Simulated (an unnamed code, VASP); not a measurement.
# Si2BPC2 in two plane-wave programs

Aim: how closely do two programs agree when they are given the same cell, functional and k mesh? The cell is taken from a series of runs on this material, whose earlier steps may have relaxed, scaled, displaced or heated it; both programs get it as it stands.

Calculated with the unnamed code; plane waves, with VASP 6.6.1 beside it; PBEsol.

## Step 1: The starting structure

The cell holds 12 atoms: 2 B, 2 P, 4 Si and 4 C. Its edges and angles: a = 3.123 Å, b = 4.423 Å, c = 9.418 Å, α = 90.0°, β = 90.0°, γ = 90.0°. It derives from BP. The structure's axis is c.

As a file:

```xyz
12
Lattice="3.1227 0.0000 0.0000 0.0000 4.4229 0.0000 0.0000 0.0000 9.4176" Properties=species:S:1:pos:R:3 pbc="T T T"
B     0.0000    4.2145    0.6789
B     1.5614    2.0031    2.5891
P     1.5614    0.9344    0.9258
P     0.0000    3.1459    2.3421
Si    0.0000    0.1289    4.1059
Si    1.5614    2.3020    5.5535
Si    0.0000    0.0906    7.1321
Si    1.5614    2.3403    8.5797
C     1.5614    1.1891    4.0194
C     0.0000    3.3942    5.5962
C     1.5614    1.1828    7.0894
C     0.0000    3.4006    8.6662
```

## Step 2: VASP: G0W0 gap, PBEsol

Quasiparticle shifts depend on high empty states and on the cores, so they are the hardest test of two PAW sets.

Lines of VASP's logs that name or quote its potential files are left out.

The run reads the wave functions of an earlier VASP run, which isn't shown here.

Input file INCAR:

```
SYSTEM = Si2BPC2
PREC = Accurate
ENCUT = 440
ISMEAR = 0
SIGMA = 0.01
LREAL = .FALSE.
GGA = PS
NBANDS = 112
ALGO = EVGW0
NELMGW = 1
ENCUTGW = 44
NOMEGA = 64
PRECFOCK = Fast
NBANDSGW = 32
LWAVE = .FALSE.
LCHARG = .FALSE.
```

Input file POSCAR:

```
Si2BPC2
1.0
    3.1227157746      0.0000000000      0.0000000000
    0.0000000000      4.4229345979      0.0000160864
    0.0000000000      0.0000336780      9.4176319605
B P Si C
2 2 4 4
Direct
    0.0000000000      0.9528737001      0.0720823415
    0.5000000000      0.4528809742      0.2749186048
    0.5000000000      0.2112594510      0.0983089633
    0.0000000000      0.7112628512      0.2486944453
    0.0000000000      0.0291345413      0.4359758668
    0.5000000000      0.5204750541      0.5896900972
    0.0000000000      0.0204723415      0.7573110778
    0.5000000000      0.5291298175      0.9110258636
    0.5000000000      0.2688458755      0.4267934494
    0.0000000000      0.7674112616      0.5942206937
    0.5000000000      0.2674097425      0.7527801341
    0.0000000000      0.7688443897      0.9202063615
```

Input file KPOINTS:

```
Automatic mesh
0
Gamma
4 4 2
0 0 0
```

The projector-augmented-wave data sets are B_GW, P_GW, Si_GW and C_GW (PBE family, release 64).

Command:

```
$ mpirun -np 8 vasp_std
```

Numbers of over 12 decimals in the logs are rounded to 6 here.

The program printed:

```text
[banner, memory and clock lines left out]
running    8 mpi-ranks, on    1 nodes
 distrk:  each k-point on    8 cores,    1 groups
 distr:  one band on    1 cores,    8 groups

 POSCAR found type information on POSCAR B P SiC
 POSCAR found :  4 types and      12 ions
|                                                                             |
|           W    W    AA    RRRRR   N    N  II  N    N   GGGG   !!!           |
|           W    W   A  A   R    R  NN   N  II  NN   N  G    G  !!!           |
|           W    W  A    A  R    R  N N  N  II  N N  N  G       !!!           |
|           W WW W  AAAAAA  RRRRR   N  N N  II  N  N N  G  GGG   !            |
|           WW  WW  A    A  R   R   N   NN  II  N   NN  G    G                |
|           W    W  A    A  R    R  N    N  II  N    N   GGGG   !!!           |
|                                                                             |
|     For optimal performance we recommend to set                             |
|       NCORE = 2 up to number-of-cores-per-socket                            |
|     NCORE specifies how many cores store one orbital (NPAR=cpu/NCORE).      |
|     This setting can greatly improve the performance of VASP for DFT.       |
|     The default, NCORE=1 might be grossly inefficient on modern             |
|     multi-core architectures or massively parallel machines. Do your [...]  |
|     Unfortunately you need to use the default for GW and RPA                |
|     calculations (for HF NCORE is supported but not extensively tested      |
|     yet).                                                                   |
|                                                                             |

|                                                                             |
|               ----> ADVICE to this user running VASP <----                  |
|                                                                             |
|     You enforced a specific xc type in the INCAR file but a different       |
|     [... a line on the potential file left out ...]
|     I HOPE YOU KNOW WHAT YOU ARE DOING!                                     |
|                                                                             |

|                                                                             |
|           W    W    AA    RRRRR   N    N  II  N    N   GGGG   !!!           |
|           W    W   A  A   R    R  NN   N  II  NN   N  G    G  !!!           |
|           W    W  A    A  R    R  N N  N  II  N N  N  G       !!!           |
|           W WW W  AAAAAA  RRRRR   N  N N  II  N  N N  G  GGG   !            |
|           WW  WW  A    A  R   R   N   NN  II  N   NN  G    G                |
|           W    W  A    A  R    R  N    N  II  N    N   GGGG   !!!           |
|                                                                             |
|     The default for ENCUTGWSOFT is different in this version of VASP.       |
|     please manually set ENCUTGWSOFT =44 in the INCAR file.                  |
|                                                                             |

 LDA part: xc-table for (Slater+PW92), standard interpolation
 found WAVECAR, reading the header
 POSCAR, INCAR and KPOINTS ok, starting setup
 FFT: planning ... GRIDC
 FFT: planning ... GRID_SOFT
 FFT: planning ... GRID
 reading WAVECAR
 the WAVECAR file was read successfully
 initial charge from wavefunction

 The Fermi energy was updated, please check that it is located mid-gap
 values below the HOMO (VB) or above the LUMO (CB) will cause erroneous energies
 E-fermi :   8.4504

 calculate exact exchange contribution
 the WAVEDER file was read successfully
|                                                                             |
|           W    W    AA    RRRRR   N    N  II  N    N   GGGG   !!!           |
|           W    W   A  A   R    R  NN   N  II  NN   N  G    G  !!!           |
|           W    W  A    A  R    R  N N  N  II  N N  N  G       !!!           |
|           W WW W  AAAAAA  RRRRR   N  N N  II  N  N N  G  GGG   !            |
|           WW  WW  A    A  R   R   N   NN  II  N   NN  G    G                |
|           W    W  A    A  R    R  N    N  II  N    N   GGGG   !!!           |
|                                                                             |
|     Automatic setting of frequency mesh for GW failed. Frequency mesh       |
|     properly not suitable for determining QP energies. Consider             |
|     increasing number of kpoints.                                           |
|                                                                             |

energies w=
    0.000    0.000    0.252    0.000    0.504    0.000    0.755    0.000
    1.003    0.000    1.250    0.000    1.494    0.000    1.735    0.000
    1.974    0.000    2.208    0.000    2.440    0.000    2.668    0.000
    2.893    0.000    3.115    0.000    3.334    0.000    3.551    0.000
    3.765    0.000    3.978    0.000    4.189    0.000    4.399    0.000
    4.609    0.000    4.818    0.000    5.028    0.000    5.238    0.000
    5.450    0.000    5.664    0.000    5.881    0.000    6.101    0.000
    6.325    0.000    6.554    0.000    6.788    0.000    7.029    0.000
    7.278    0.000    7.535    0.000    7.802    0.000    8.082    0.000
    8.374    0.000    8.681    0.000    9.007    0.000    9.351    0.000
    9.719    0.000   10.113    0.000   10.537    0.000   10.996    0.000
   11.497    0.000   12.045    0.000   12.651    0.000   13.325    0.000
   14.079    0.000   14.933    0.000   15.908    0.000   17.033    0.000
   18.346    0.000   19.902    0.000   21.776    0.000   24.074    0.000
   26.961    0.000   30.693    0.000   35.699    0.000   42.758    0.000
   53.433    0.000   71.421    0.000  108.042    0.000  222.807    0.000
 responsefunction array rank=      96
 LDA part: xc-table for (Slater+PW92), standard interpolation

 allocating   8 responsefunctions rank=    96
 shmem allocating  64 responsefunctions rank=    96
 response function shared by NCSHMEM nodes    1
 Doing            8  frequencies on each core in blocks of           64
NQ=   1    0.0000    0.0000    0.0000,
|.........|.........|.........|.........|.........|.........|.........|.........
 performed        264000 updates of chi_q(r,r)
[... 12 lines left out ...]
 total number of BLAS operations         73.27 Gflops
NQ=   5    0.2500    0.2500    0.0000,
|.........|.........|.........|.........|.........|.........|.........|.........
 performed       1534000 updates of chi_q(r,r)
 total number of BLAS operations         95.86 Gflops
NQ=   6    0.5000    0.2500    0.0000,
|.........|.........|.........|.........|.........|.........|.........|.........
 performed       1841000 updates of chi_q(r,r)
 total number of BLAS operations        114.03 Gflops
NQ=   7    0.0000    0.5000    0.0000,
|.........|.........|.........|.........|.........|.........|.........|.........
 performed       2105000 updates of chi_q(r,r)
 total number of BLAS operations        127.56 Gflops
NQ=   8    0.2500    0.5000    0.0000,
|.........|.........|.........|.........|.........|.........|.........|.........
 performed       2440000 updates of chi_q(r,r)
 total number of BLAS operations        146.52 Gflops
NQ=   9    0.5000    0.5000    0.0000,
|.........|.........|.........|.........|.........|.........|.........|.........
 performed       2704000 updates of chi_q(r,r)
 total number of BLAS operations        161.43 Gflops
NQ=  10    0.0000    0.0000    0.5000,
|.........|.........|.........|.........|.........|.........|.........|.........
 performed       2968000 updates of chi_q(r,r)
 total number of BLAS operations        178.55 Gflops
NQ=  11    0.2500    0.0000    0.5000,
|.........|.........|.........|.........|.........|.........|.........|.........
 performed       3303000 updates of chi_q(r,r)
 total number of BLAS operations        202.29 Gflops
NQ=  12    0.5000    0.0000    0.5000,
|.........|.........|.........|.........|.........|.........|.........|.........
 performed       3567000 updates of chi_q(r,r)
 total number of BLAS operations        217.21 Gflops
NQ=  13    0.0000    0.2500    0.5000,
|.........|.........|.........|.........|.........|.........|.........|.........
 performed       3874000 updates of chi_q(r,r)
 total number of BLAS operations        237.11 Gflops
NQ=  14    0.2500    0.2500    0.5000,
|.........|.........|.........|.........|.........|.........|.........|.........
 performed       4238000 updates of chi_q(r,r)
 total number of BLAS operations        258.68 Gflops
NQ=  15    0.5000    0.2500    0.5000,
|.........|.........|.........|.........|.........|.........|.........|.........
 performed       4545000 updates of chi_q(r,r)
 total number of BLAS operations        277.71 Gflops
NQ=  16    0.0000    0.5000    0.5000,
|.........|.........|.........|.........|.........|.........|.........|.........
 performed       4809000 updates of chi_q(r,r)
 total number of BLAS operations        295.60 Gflops
NQ=  17    0.2500    0.5000    0.5000,
|.........|.........|.........|.........|.........|.........|.........|.........
 performed       5144000 updates of chi_q(r,r)
 total number of BLAS operations        312.80 Gflops
NQ=  18    0.5000    0.5000    0.5000,
|.........|.........|.........|.........|.........|.........|.........|.........
 performed       5408000 updates of chi_q(r,r)
 total number of BLAS operations        329.17 Gflops
 resolving degeneracies of screened two electron integrals

 calculate QP shifts <psi_nk| G(iteration)W_0 |psi_nk>: iteration 1
 entering main loop
```

OUTCAR, selected parts (step 2):

```text
ion  position               nearest neighbor table
   1  0.000  0.953  0.072-  12 1.65   3 1.95   3 1.95   4 1.98
   2  0.500  0.453  0.275-   9 1.65   4 1.95   4 1.95   3 1.98
   3  0.500  0.211  0.098-   1 1.95   1 1.95   2 1.98   8 2.26
   4  0.000  0.711  0.249-   2 1.95   2 1.95   1 1.98   5 2.26
   5  0.000  0.029  0.436-  10 1.89   9 1.89   9 1.89   4 2.26   7 3.03   6 3.04   6 3.04   6 3.10
                             6 3.10
   6  0.500  0.520  0.590-   9 1.90  11 1.90  10 1.91  10 1.91   8 3.03   5 3.04   5 3.04   5 3.10
                             5 3.10   7 3.13   7 3.13   7 3.13   7 3.13
   7  0.000  0.020  0.757-  12 1.90  10 1.90  11 1.91  11 1.91   5 3.03   8 3.04   8 3.04   8 3.10
                             8 3.10   6 3.13   6 3.13   6 3.13   6 3.13
   8  0.500  0.529  0.911-  11 1.89  12 1.89  12 1.89   3 2.26   6 3.03   7 3.04   7 3.04   7 3.10
                             7 3.10
   9  0.500  0.269  0.427-   2 1.65   5 1.89   5 1.89   6 1.90
  10  0.000  0.767  0.594-   5 1.89   7 1.90   6 1.91   6 1.91
  11  0.500  0.267  0.753-   8 1.89   6 1.90   7 1.91   7 1.91
  12  0.000  0.769  0.920-   1 1.65   8 1.89   8 1.89   7 1.90

  LATTYP: Found a simple orthorhombic cell.
 ALAT       =     3.1227157746
 B/A-ratio  =     1.4163743732
 C/A-ratio  =     3.0158466669

 Subroutine GETGRP returns: Found  2 space group operations
 (whereof  2 operations were pure point group operations)

The static configuration has the point symmetry C_1h.

 Found     18 irreducible k-points:

   k-points           NKPTS =     18   k-points in BZ     NKDIM =     32   number of bands    NBANDS=    112

   dimension x,y,z NGX =    24 NGY =   30 NGZ =   64
   dimension x,y,z NGXF=    48 NGYF=   60 NGZF=  128

   ENCUT  =  440.0 eV  32.34 Ry    5.69 a.u.   5.34  7.56 16.11*2*pi/ulx,y,z

   NELECT =      48.0000    total number of electrons

  energy-cutoff  :      440.00
  volume of cell :      130.07
      direct lattice vectors                 reciprocal lattice vectors
     3.122715775  0.000000000  0.000000000     0.320234076  0.000000000  0.000000000
     0.000000000  4.422934598  0.000016086     0.000000000  0.226094232 -0.000000809
     0.000000000  0.000033678  9.417631960     0.000000000 -0.000000386  0.106183805

 k-points in reciprocal lattice and weights: Automatic mesh
   0.00000000  0.00000000  0.00000000       0.031
   0.25000000  0.00000000  0.00000000       0.062
   0.50000000  0.00000000  0.00000000       0.031
   0.00000000  0.25000000  0.00000000       0.062
   0.25000000  0.25000000  0.00000000       0.125
   0.50000000  0.25000000  0.00000000       0.062
   0.00000000  0.50000000  0.00000000       0.031
   0.25000000  0.50000000  0.00000000       0.062
   0.50000000  0.50000000  0.00000000       0.031
[...]
0.25000000  0.50000000  0.50000000       0.062
   0.50000000  0.50000000  0.50000000       0.031

 E-fermi :   8.4504

 QP shifts <psi_nk| G(iteration)W_0 |psi_nk>: iteration 1
 for sc-GW calculations column KS-energies equals QP-energies in previous step
 and V_xc(KS)=  KS-energies - (<T + V_ion + V_H > + <T+V_H+V_ion>^1  + <V_x>^1)
 k-point   1 :       0.0000    0.0000    0.0000
  band No.  KS-energies  QP-energies   sigma(KS)   V_xc(KS)     V^pw_x(r,r')   Z            occupation Imag(sigma)
    ...
     21       6.9777       7.2426     -13.7909     -14.1259     -16.7269       0.7907       2.0000       0.0679
     22       7.4382       7.7657     -13.5741     -13.9849     -16.1177       0.7972       2.0000       0.0570
     23       7.7613       8.1111     -13.5722     -14.0100     -16.0195       0.7990       2.0000       0.0568
     24       8.2163       8.5553     -13.1827     -13.6074     -15.5271       0.7984       2.0000       0.0563
     25       8.6725       9.4715      -9.7710     -10.7519      -6.3301       0.8145       0.0000      -0.0477
     26      10.2210      11.1557      -9.9254     -11.0805      -6.2840       0.8092       0.0000      -0.0525
     27      10.8013      11.7715      -9.8493     -11.0512      -5.9717       0.8072       0.0000      -0.0610
     28      11.0819      12.1052      -9.8315     -11.0953      -6.0164       0.8098       0.0000      -0.0578
    ...

 k-point   2 :       0.2500    0.0000    0.0000
  band No.  KS-energies  QP-energies   sigma(KS)   V_xc(KS)     V^pw_x(r,r')   Z            occupation Imag(sigma)
    ...
     21       5.0209       5.0877     -13.3319     -13.4175     -16.5425       0.7802       2.0000       0.0779
     22       5.3036       5.3776     -12.8755     -12.9704     -15.8328       0.7803       2.0000       0.0756
     23       6.0880       6.2343     -12.8373     -13.0229     -15.4953       0.7882       2.0000       0.0657
     24       7.2499       7.5548     -13.6054     -13.9887     -16.2557       0.7955       2.0000       0.0584
     25      10.0323      10.9588      -9.8924     -11.0350      -6.3429       0.8109       0.0000      -0.0514
     26      10.0524      10.9973     -10.0512     -11.2191      -6.5588       0.8090       0.0000      -0.0517
     27      10.3517      11.2962      -9.9207     -11.0881      -6.3489       0.8090       0.0000      -0.0538
     28      11.7742      12.7863      -9.9180     -11.1804      -6.0131       0.8017       0.0000      -0.0678
    ...

 k-point   3 :       0.5000    0.0000    0.0000
  band No.  KS-energies  QP-energies   sigma(KS)   V_xc(KS)     V^pw_x(r,r')   Z            occupation Imag(sigma)
    ...
     21       4.0903       4.0730     -12.7069     -12.6845     -15.9240       0.7728       2.0000       0.0880
     22       4.0903       4.0730     -12.7069     -12.6845     -15.9240       0.7728       2.0000       0.0880
     23       6.0736       6.2383     -13.3262     -13.5352     -16.2208       0.7877       2.0000       0.0644
     24       6.0736       6.2383     -13.3262     -13.5352     -16.2208       0.7877       2.0000       0.0644
     25       9.3271      10.1884     -10.0446     -11.1068      -6.6849       0.8109       0.0000      -0.0491
     26       9.3271      10.1884     -10.0446     -11.1068      -6.6849       0.8109       0.0000      -0.0491
     27      10.0844      10.9932     -10.0036     -11.1254      -6.4988       0.8102       0.0000      -0.0523
     28      10.0844      10.9932     -10.0036     -11.1254      -6.4988       0.8102       0.0000      -0.0523
    ...

 k-point   4 :       0.0000    0.2500    0.0000
  band No.  KS-energies  QP-energies   sigma(KS)   V_xc(KS)     V^pw_x(r,r')   Z            occupation Imag(sigma)
    ...
     21       6.7894       7.0151     -13.5883     -13.8742     -16.5208       0.7893       2.0000       0.0684
     22       6.8389       7.0370     -13.1256     -13.3757     -15.5903       0.7922       2.0000       0.0587
     23       6.9319       7.1486     -13.1977     -13.4707     -15.7390       0.7938       2.0000       0.0588
     24       7.5656       7.8270     -12.9620     -13.2912     -15.4157       0.7938       2.0000       0.0593
     25       9.2309      10.0767      -9.7746     -10.8157      -6.2273       0.8125       0.0000      -0.0502
     26      10.7537      11.7221      -9.8637     -11.0631      -6.0964       0.8074       0.0000      -0.0565
     27      11.2526      12.2744     -10.0194     -11.2898      -6.1044       0.8043       0.0000      -0.0645
     28      11.5415      12.5946      -9.9640     -11.2693      -6.1020       0.8068       0.0000      -0.0620
    ...

[... 4 further parts left out ...]
```

## Rerun on a finer frequency grid

One thing was left open. The log of VASP's run of step 2 says:

```text
 -----------------------------------------------------------------------------
|                                                                             |
|           W    W    AA    RRRRR   N    N  II  N    N   GGGG   !!!           |
|           W    W   A  A   R    R  NN   N  II  NN   N  G    G  !!!           |
|           W    W  A    A  R    R  N N  N  II  N N  N  G       !!!           |
|           W WW W  AAAAAA  RRRRR   N  N N  II  N  N N  G  GGG   !            |
|           WW  WW  A    A  R   R   N   NN  II  N   NN  G    G                |
|           W    W  A    A  R    R  N    N  II  N    N   GGGG   !!!           |
|                                                                             |
|     Automatic setting of frequency mesh for GW failed. Frequency mesh       |
|     properly not suitable for determining QP energies. Consider             |
|     increasing number of kpoints.                                           |
|                                                                             |
 -----------------------------------------------------------------------------
```

The input set NOMEGA = 64 and nothing else about the grid, which reaches 223 eV with a spacing of 0.39 eV near 10 eV. Its first step, 0.25 eV, is too large beside a starting gap of 0.38 eV. The warning suggests more k points, but the grid itself can be refined on the same mesh. Unless CSHIFT is set, fewer frequencies also mean a wider broadening of the response, and a wide broadening shifts the quasiparticle levels.

The rerun takes more frequencies, sets the end of the grid's dense part (OMEGAMAX), and fixes CSHIFT so that grid and broadening can be tested one at a time. After a fresh ground state and empty bands, the GW step runs with these changes:

```diff
-NOMEGA = 64
+NOMEGA = 384
+MAXMEM = 1400
+OMEGAMAX = 30
+CSHIFT = 0.2
```

MAXMEM only caps each rank's memory. All runs of the test:

| run | NOMEGA | OMEGAMAX (eV) | CSHIFT (eV) | spacing near 10 eV (eV) | grid warning | gap (eV) |
| --- | --- | --- | --- | --- | --- | --- |
| first run | 64 | default | default | 0.39 | yes | 0.817 |
| the same again | 64 | default | default | 0.39 | yes | 0.817 |
| test | 192 | 30 | 0.4 | 0.13 | no | 0.821 |
| test | 192 | 30 | 0.2 | 0.13 | no | 0.810 |
| rerun | 384 | 30 | 0.2 | 0.15 | no | 0.809 |

Doubling the grid from 192 to 384 points moves the gap by under 1 meV, and the warning is gone. By the logs the larger grid is no finer near 10 eV, so it doesn't test the spacing there. Halving the broadening from 0.4 to 0.2 eV moves it by 11 meV. Apart from that spacing, that leaves about 0.02 eV of doubt from the frequency integration. The first run was on 8 MPI ranks of Intel Xeon 6975P-C (Granite Rapids), shared host. The new runs used another build of VASP 6.6.1, on 8 MPI ranks of AMD EPYC (Zen 3) in a virtual machine, shared host.

The gap goes from 0.817 to 0.809 eV. So the coarse grid happened to matter little here, which only the rerun could show. The reruns keep the bands, response cutoff and k mesh of the first, so they say nothing about convergence in those.

[end of part 1 of 2]

[Lines on the potential files, build, host, timing and source positions are cut from VASP's logs without a mark.]

[Logs are printed without paths, hosts, clocks, repeated set-up lines and the standing remarks that a program may print on its own settings, such as how far it seeks lower states.]

[Hosts, paths, dates, database ids (printed as entryN), source tags and the programs' standing remarks are cut or masked in the printed files.]

[VASP runs that did not converge can be left out without a line of their own.]
